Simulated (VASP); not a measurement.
A run of VASP 6.6.1 is set up as follows.

The input INCAR:

```
PREC = Accurate
ENCUT = 520
EDIFF = 1E-6
ISMEAR = 0
SIGMA = 0.1
LREAL = False
LASPH = True
NELM = 60
ALGO = Fast
ISIF = 2
LWAVE = False
LCHARG = False
LDIPOL = True
IDIPOL = 3
DIPOL = 0.5 0.5 0.415
GGA = PE
IBRION = 2
NSW = 50
EDIFFG = -0.025
```

KPOINTS

```
regular mesh
0
Gamma
  9 9 1
```

POSCAR

```
Al8H
1.0
    2.8535431553      0.0000000000      0.0000000000
   -1.4267715776      2.4712408633      0.0000000000
    0.0000000000      0.0000000000     31.9749291745
Al H
8 1
Selective dynamics
Direct
    0.3333333333      0.6666666667      0.1250980097  F F F
    0.0000000000      0.0000000000      0.1984481219  F F F
    0.6666666667      0.3333333333      0.2717982342  F F F
    0.0000000000      0.0000000000      0.3451483464  F F F
    0.3333333333      0.6666666667      0.4179223923  F F F
    0.0000000000      0.0000000000      0.4916598226  F F F
    0.6666666667      0.3333333333      0.5654146322  F F F
    0.0000000000      0.0000000000      0.6403432221  T T T
    0.0000000000      0.3333333333      0.6774671513  F F T
```

Potentials or basis: VASP PAW PBE potentials, release 64 (Al, H).

The run is started by

```console
$ cat potpaw_PBE.64/Al/POTCAR potpaw_PBE.64/H/POTCAR > POTCAR
$ mpirun -np 1 vasp_std > vasp.out
```

Task: Predict the energy gained by relaxing.

Result: 17.4 meV/atom.

Step by step:
| step | energy change (eV) | largest force on free atoms (eV/Å) | pressure (GPa) |
| --- | --- | --- | --- |
| 1 | 0.0000 | 1.8959 | 0.17 |
| 2 | -0.1242 | 0.0859 | -0.35 |
| 3 | -0.1242 | 0.0835 | -0.34 |
| 4 | -0.1246 | 0.0829 | -0.35 |
| 5 | -0.1256 | 0.0823 | -0.36 |
| 6 | -0.1276 | 0.0854 | -0.38 |
| 7 | -0.1314 | 0.1027 | -0.41 |
| 8 | -0.1384 | 0.1434 | -0.47 |
| 9 | -0.1422 | 0.2674 | -0.47 |
| 10 | -0.1433 | 0.1781 | -0.50 |
| 11 | -0.1445 | 0.2100 | -0.49 |
| 12 | -0.1452 | 0.1898 | -0.50 |
| 13 | -0.1463 | 0.1426 | -0.50 |
| 14 | -0.1465 | 0.1288 | -0.50 |
| 15 | -0.1469 | 0.1117 | -0.51 |
| 16 | -0.1478 | 0.0715 | -0.52 |
| 17 | -0.1476 | 0.1156 | -0.54 |
| 18 | -0.1480 | 0.0648 | -0.53 |
| 19 | -0.1485 | 0.0597 | -0.53 |
| 20 | -0.1496 | 0.0543 | -0.51 |
| 21 | -0.1507 | 0.0788 | -0.47 |
| 22 | -0.1515 | 0.0550 | -0.47 |
| 23 | -0.1517 | 0.0754 | -0.47 |
| 24 | -0.1522 | 0.0721 | -0.46 |
| 25 | -0.1535 | 0.0670 | -0.43 |
| 26 | -0.1540 | 0.0725 | -0.37 |
| 27 | -0.1541 | 0.0698 | -0.39 |
| 28 | -0.1548 | 0.0539 | -0.39 |
| 29 | -0.1557 | 0.0700 | -0.40 |
| 30 | -0.1561 | 0.0536 | -0.41 |
| 31 | -0.1564 | 0.0173 | -0.43 |

Caveat: the highest band isn't always empty, so the run may have too few bands.

Run time: the PBE relaxation behind this (9 atoms in its input) took 1.8 h of wall time on one MPI rank of virtual AMD Turin. The host was shared with other jobs.

Follow-up:

There is a warning in the output of the VASP run above:

```
Your highest band is occupied at some k-points! Unless you are
performing a calculation for an insulator or semiconductor, without
unoccupied bands, you have included TOO FEW BANDS!! Please increase
the parameter NBANDS in file INCAR to ensure that the highest band
is unoccupied at all k-points. It is always recommended to include
a few unoccupied bands to accelerate the convergence of
molecular-dynamics runs (even for insulators or semiconductors),
since the presence of unoccupied bands improves wavefunction
prediction and helps to suppress 'band-crossings'.
```

With 17 bands the highest one wasn't always empty. A run without an empty band can't tell whether further states should be occupied, and if they should, its results are off.

The run was repeated with this line in the INCAR, and nothing else changed:

```
NBANDS = 24
```

The warning no longer appears.

|  | first run | second run |
| --- | --- | --- |
| pressure (GPa) | -0.43 | -0.40 |

Here the changes are small in absolute terms, which could only be known by checking.

Both runs used VASP 6.6.1, the later one in a build with local bug fixes. The second took 51 min on one core of an Intel Xeon 6975P-C, on a shared host.
